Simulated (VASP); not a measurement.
# Mg9O8 (a cell with a defect) in VASP: further runs

Runs on Mg9O8 (a cell with a defect). Level: PBE. Tasks: single point.

Program: VASP 6.6.1. These are calculated values, not measurements. Logs are shortened: lines on timing, memory, paths and dates and some standing lists are left out, and cuts for length are marked.

### 1 The cell of the first run

The cell holds a defect, 17 atoms: a = 5.678 Å, b = 5.678 Å, c = 5.678 Å, α = 60.00°, β = 60.00°, γ = 60.00°.

### 2 Single point, PBE

Input file INCAR:

```
PREC = Accurate
ENCUT = 520
EDIFF = 1E-6
ISMEAR = 0
SIGMA = 0.02
LREAL = Auto
LASPH = True
NELM = 120
ALGO = Normal
ISIF = 2
LWAVE = False
LCHARG = False
GGA = PE
NBANDS = 83
GGA_COMPAT = False
```

Input file KPOINTS:

```
regular mesh
0
Gamma
  3 3 3
```

Input file POSCAR:

```
Mg9O8
1.0
    0.0000000000      4.0150000000      4.0150000000
    4.0150000000      0.0000000000      4.0150000000
    4.0150000000      4.0150000000      0.0000000000
Mg O
9 8
Direct
   -0.0216249751      0.0647680427     -0.0204097104
   -0.0013543934      0.0009210958      0.5012364723
   -0.0217655338      0.4789137244     -0.0206539160
   -0.0216782898      0.4790569841      0.5653858973
    0.5003885936      0.0009771865     -0.0007078403
    0.5003372389      0.0009424200      0.5012296586
    0.5643357442      0.4790012392     -0.0205242587
    0.5003348766      0.4991665935      0.5012766752
    1.1248412577      0.6251550625      1.1258587281
    0.2542010273      0.2381312794      0.2546044001
    0.2786336722      0.2408947613      0.7412504809
    0.2539790229      0.7543777075      0.2546348387
    0.2540357235      0.7544706020      0.7387346222
    0.7402157308      0.2408613901      0.2799313051
    0.7403042674      0.2408839666      0.7413505786
    0.7377891074      0.7545413345      0.2546415023
    0.7402566894      0.7794170100      0.7412110861
```

Potentials or basis: VASP PAW PBE potentials, release 64 (Mg_sv, O).

The run is started by

```bash
cat potpaw_PBE.64/Mg_sv/POTCAR potpaw_PBE.64/O/POTCAR > POTCAR
mpirun -np 1 vasp_std > vasp.out
```

OUTCAR:

```text
PREC = Accurate
   ENCUT = 520
   EDIFF = 1E-6
   ISMEAR = 0
   LREAL = Auto
   LASPH = True
   NELM = 120
   ISIF = 2
   GGA = PE

 ion  position               nearest neighbor table
   1  0.978  0.065  0.980-  15 1.94  11 1.94  14 1.95   9 2.04
   2  0.999  0.001  0.501-  14 1.93  17 1.93  15 1.93  10 1.98  13 1.98  12 1.98
   3  0.978  0.479  0.979-  11 1.94  14 1.94  17 1.94   9 2.04
   4  0.978  0.479  0.565-  15 1.94  11 1.94  17 1.94   9 2.04
   5  0.500  0.001  0.999-  17 1.93  11 1.93  15 1.93  10 1.98  16 1.98  12 1.98
   6  0.500  0.001  0.501-  14 1.93  17 1.93  11 1.93  10 1.98  13 1.98  16 1.98
   7  0.564  0.479  0.979-  15 1.94  17 1.94  14 1.94   9 2.04
   8  0.500  0.499  0.501-  14 1.93  11 1.93  15 1.93  13 1.98  16 1.98  12 1.98
   9  0.125  0.625  0.126-  10 1.79  16 1.79  13 1.79  12 1.79   3 2.04   7 2.04   4 2.04   1 2.04

  10  0.254  0.238  0.255-   9 1.79   5 1.98   6 1.98   2 1.98
  11  0.279  0.241  0.741-   5 1.93   6 1.93   8 1.93   3 1.94   4 1.94   1 1.94
  12  0.254  0.754  0.255-   9 1.79   8 1.98   5 1.98   2 1.98
  13  0.254  0.754  0.739-   9 1.79   8 1.98   6 1.98   2 1.98
  14  0.740  0.241  0.280-   8 1.93   2 1.93   6 1.93   3 1.94   7 1.94   1 1.95
  15  0.740  0.241  0.741-   5 1.93   8 1.93   2 1.93   4 1.94   7 1.94   1 1.94
  16  0.738  0.755  0.255-   9 1.79   5 1.98   8 1.98   6 1.98
  17  0.740  0.779  0.741-   5 1.93   2 1.93   6 1.93   3 1.94   4 1.94   7 1.94

  LATTYP: Found a face centered cubic cell.
 ALAT       =     8.0300000000

  Lattice vectors:

 A1 = (   0.0000000000,   4.0150000000,   4.0150000000)
 A2 = (   4.0150000000,   0.0000000000,   4.0150000000)
 A3 = (   4.0150000000,   4.0150000000,   0.0000000000)

Analysis of symmetry for initial positions (statically):
=====================================================================
 Subroutine PRICEL returns:
 Original cell was already a primitive cell.

 Routine SETGRP: Setting up the symmetry group for a
 face centered cubic supercell.

 Subroutine GETGRP returns: Found  1 space group operations
 (whereof  1 operations were pure point group operations)
 out of a pool of 48 trial point group operations.

The static configuration has the point symmetry C_1 .

Analysis of symmetry for dynamics (positions and initial velocities):
=====================================================================
 Subroutine PRICEL returns:
 Original cell was already a primitive cell.

 Routine SETGRP: Setting up the symmetry group for a
 face centered cubic supercell.

 Subroutine GETGRP returns: Found  1 space group operations
[... 130 lines left out ...]
   POTIM  = 0.5000    time-step for ionic-motion
   TEBEG  =    0.0;   TEEND  =   0.0 temperature during run
   PSTRESS=    0.0 pullay stress
   NELECT =     138.0000    total number of electrons
   NUPDOWN=      -1.0000    fix difference up-down
   EMIN   =  10.00;   EMAX   =-10.00  energy-range for DOS
   EFERMI =   0.00;   METHOD = LEGACY
   ISMEAR =     0;   SIGMA  =   0.02  broadening in eV -4-tet -1-fermi 0-gaus
   EFERMI_NEDOS =   21; number of points for ismear=-14 and -15
   IALGO  =     38    algorithm
   IMIX   =      4    mixing-type and parameters
     AMIX     =   0.40;   BMIX     =  1.00
     AMIX_MAG =   1.60;   BMIX_MAG =  1.00
  volume/ion in A,a.u.               =       7.61        51.38
  Fermi-wavevector in a.u.,A,eV,Ry     =   1.672395  3.160369 38.054224  2.796907
  Thomas-Fermi vector in A             =   2.757550
   LORBIT       =      0    0 simple, 1 ext, 2 COOP (PROOUT), +10 PAW based schemes
   GGA     = PE    functional components
   LHFCALC =     F    Hartree Fock is set to
   AEXX    =    0.0000 exact exchange contribution
   IVDW    =     0    specifies the selected vdW correction
   LEPSILON=     F    determine dielectric tensor
   LRPA    =     F    only Hartree local field effects (RPA)
 non-spin polarized calculation
 Gauss-broadening in eV      SIGMA  =   0.02
  energy-cutoff  :      520.00
  volume of cell :      129.45
 maximum number of plane-waves:      3498
 NGX is ok and might be reduce to    42
   NGX = 21   NGY = 21   NGZ = 21

 number of electron     138.0000083 magnetization

 Free energy of the ion-electron system (eV)
  ---------------------------------------------------
  ext. energy  EPLUGINS =         0.00000000
  ---------------------------------------------------
  free energy    TOTEN  =       -73.31502196 eV

  energy without entropy =      -73.31102922  energy(sigma->0) =      -73.31302559

 E-fermi :  12.5019     XC(G=0): -12.5510

 val. band max:       12.3962106813   @ k =   0.0000   0.3333   0.0000
 cond. band min:      12.5106736678   @ k =  -0.3333   0.3333   0.0000
 fundamental gap:      0.1144629865
 Fermi energy:        12.5018820104

 k-point     1 :       0.0000    0.0000    0.0000
  band No.  band energies     occupation
      1     -68.7775      2.00000
      2     -67.7006      2.00000
      3     -67.6641      2.00000
      4     -67.6636      2.00000
      5     -67.6625      2.00000
      6     -66.4979      2.00000
[... 1165 lines left out ...]
     80      16.3359      0.00000
     81      16.7612      0.00000
 [bands above 81 left out]

------------------------ aborting loop because EDIFF is reached ----------------------------------------

  FORCE on cell =-STRESS in cart. coord.  units (eV):
  Direction    XX          YY          ZZ          XY          YZ          ZX
  --------------------------------------------------------------------------------------
  -------------------------------------------------------------------------------------
  Total       72.0575403     72.0473548     72.0458503      0.0151773      0.0257255      0.0033681
  in kB      891.8737283    891.7476595    891.7290379      0.1878530      0.3184111      0.0416872
  external PRESSURE =     891.7834753 kB  Pullay stress =       0.0000000 kB

 VOLUME and BASIS-vectors are now :
 -----------------------------------------------------------------------------
  energy-cutoff  :      520.00
  volume of cell :      129.45
      direct lattice vectors                 reciprocal lattice vectors
     0.000000000  4.015000000  4.015000000    -0.124533001  0.124533001  0.124533001
     4.015000000  0.000000000  4.015000000     0.124533001 -0.124533001  0.124533001
     4.015000000  4.015000000  0.000000000     0.124533001  0.124533001 -0.124533001

 POSITION                                       TOTAL-FORCE (eV/Angst)
 -----------------------------------------------------------------------------------
      4.19310      7.86123      4.18822        -0.018934      0.014847     -0.014890
      2.01616      6.02203      4.01326        -0.004989      0.009022      0.004046
      5.85491      7.85969      5.85045         0.023079      0.025474      0.026632
      4.19344      6.19799      5.85138        -0.017055     -0.013222      0.011959
      4.01608      6.02122      2.01298         0.005735      0.006857     -0.009386
      2.01622      4.02129      2.01264        -0.007373     -0.005964     -0.007761
[... 9 lines left out ...]
      4.05187      3.98461      5.99171         0.015940     -0.005095     -0.005578
      6.10532      5.94809      6.10149         0.007201     -0.018558      0.014552
 -----------------------------------------------------------------------------------
    total drift:                                0.000069      0.001865     -0.005805

  FREE ENERGIE OF THE ION-ELECTRON SYSTEM (eV)
  ---------------------------------------------------
  free  energy   TOTEN  =       -73.3150219610 eV

  energy  without entropy=      -73.3110292160  energy(sigma->0) =      -73.31302559
```

It took 2.6 min on 1 thread of Intel Xeon 6975P-C (Granite Rapids), shared host; peak memory 0.29 GiB.

Results:

```
Free energy            : -73.3150 eV
Largest force          : 0.043 eV/Å
Band gap on the k mesh : zero (bands 69 and 70 overlap by 0.57 eV)
```

Forces on the atoms (eV/Å):
```
Mg  -0.019  0.015 -0.015
Mg  -0.005  0.009  0.004
Mg   0.023  0.025  0.027
Mg  -0.017 -0.013  0.012
Mg   0.006  0.007 -0.009
Mg  -0.007 -0.006 -0.008
Mg   0.019 -0.022 -0.021
Mg   0.008 -0.003  0.002
Mg  -0.001 -0.001  0.002
O    0.002  0.010 -0.008
O   -0.022  0.014  0.018
O    0.014  0.007  0.011
O   -0.002 -0.005  0.006
O    0.004  0.010 -0.017
O   -0.026 -0.023 -0.013
O    0.016 -0.005 -0.006
O    0.007 -0.019  0.015
```

Caveat: the k points lie up to 0.45 Å⁻¹ apart, too coarse for converged energies and pressures of a metal; the cutoff is under 1.25 times the usual one of these potentials, so pressure, stress and relaxed cells hold a basis-set (Pulay) error.

### 3 Single point, PBE

Input file INCAR:

```
SYSTEM = Mg9O8
PREC = Accurate
ENCUT = 520
EDIFF = 1E-6
ISMEAR = 0
SIGMA = 0.02
LREAL = Auto
LASPH = .TRUE.
NELM = 120
ALGO = Normal
ISIF = 2
LWAVE = .FALSE.
LCHARG = .FALSE.
GGA = PE
NBANDS = 83
GGA_COMPAT = .FALSE.
```

Input file KPOINTS:

```
regular mesh
0
G
  3 3 3
  0 0 0
```

Input file POSCAR:

```
Mg9O8
1.0
    0.0000000000      4.0150000000      4.0150000000
    4.0150000000      0.0000000000      4.0150000000
    4.0150000000      4.0150000000      0.0000000000
Mg O
9 8
Direct
    0.0221092473      0.0210769673      0.0204553090
    0.0223727412      0.0214895615      0.4339279470
    0.0220614063      0.4355000067      0.0205522966
    0.0018745865      0.4992363756      0.4988888010
    0.4364660015      0.0211038811      0.0204652508
    0.5002207279      0.0008898775      0.4988654266
    0.5000054266      0.4989885614      0.0012013492
    0.5002121014      0.4992459629      0.4988939864
    0.8760310539      0.8750084987      0.8730333496
    0.2601747475      0.2591652954      0.2589271775
    0.2602111753      0.2593356288      0.7204160265
    0.2601331605      0.7209227506      0.2590015151
    0.2631547849      0.7451628434      0.7457952876
    0.7219564898      0.2591590557      0.2588997937
    0.7461700928      0.2621330525      0.7457870514
    0.7468803595      0.7459121874      0.2605870185
    0.7461061972      0.7451195937      0.7457412135
```

Potentials or basis: VASP PAW PBE potentials, release 64 (Mg_sv, O).

The run is started by

```bash
cat potpaw_PBE.64/Mg_sv/POTCAR potpaw_PBE.64/O/POTCAR > POTCAR
mpirun -np 1 vasp_std > vasp.out
```

Wall time 6.4 min (1 thread of Intel Xeon Platinum 8259CL at 2.50GHz (Skylake/Cascade Lake), shared host); peak memory 0.3 GiB.

The run converged. Its results:

- Free energy: -73.3150 eV
- Largest force: 0.039 eV/Å
- Band gap on the k mesh: zero (bands 69 and 70 overlap by 0.58 eV)

Forces in eV/Å, atoms in the order of the input:
```
Mg  -0.015 -0.015 -0.017
Mg   0.012  0.017 -0.015
Mg   0.011 -0.013  0.015
Mg   0.009 -0.009 -0.009
Mg  -0.014  0.019  0.016
Mg  -0.003  0.008 -0.008
Mg  -0.006 -0.011  0.010
Mg   0.009  0.009  0.008
Mg   0.001  0.000 -0.002
O    0.019  0.019  0.016
O   -0.026 -0.019  0.021
O   -0.021  0.017 -0.017
O    0.003 -0.006 -0.001
O    0.023 -0.017 -0.021
O   -0.005  0.001 -0.003
O   -0.002 -0.001  0.001
O    0.005  0.002  0.006
```

Levels at points of the mesh, in eV from the Fermi level:
| k point | band 66 | band 67 | band 68 | band 69 | band 70 | band 71 | band 72 | band 73 |
| --- | --- | --- | --- | --- | --- | --- | --- | --- |
| (0.00, 0.00, 0.00) | -8.06 | -8.06 | -8.05 | -2.29 | -0.56 | 0.31 | 0.31 | 0.31 |

Caveat: the k points lie up to 0.45 Å⁻¹ apart, too coarse for converged energies and pressures of a metal; the cutoff is under 1.25 times the usual one of these potentials, so pressure, stress and relaxed cells hold a basis-set (Pulay) error.

The «fundamental gap» in VASP's log is the distance between the sampled levels on either side of the Fermi energy, which even a metal has on a finite mesh.

Follow-up:

There is a fault in the input of the VASP runs behind these results. With these potentials the plane-wave cutoff is too low for an accurate stress. An incomplete basis shows most in the stress, where it acts as a false pressure (Pulay stress), and so also in a relaxed cell. The usual choice for stresses is about 1.3 times the largest ENMAX.

Each run in the table below was done again with the change shown and all else as before. Rows with the same label are different runs.

| run | change | quantity | first run | second run |
| --- | --- | --- | --- | --- |
| Mg9O8, PBE, 3×3×3 mesh, Mg_sv | ENCUT 520 → 650 | largest force on an atom (eV/Å) | 0.039 | 0.033 |
| Mg9O8, PBE, 3×3×3 mesh, Mg_sv | ENCUT 520 → 650 | largest force on an atom (eV/Å) | 0.043 | 0.044 |

The changes in the table are small in absolute terms, which could only be known by checking.

All runs used VASP 6.6.1, the later ones in a build with local bug fixes that don't change this comparison. The second runs took 262 s to 286 s each on one core of an Intel Xeon, on a shared host.
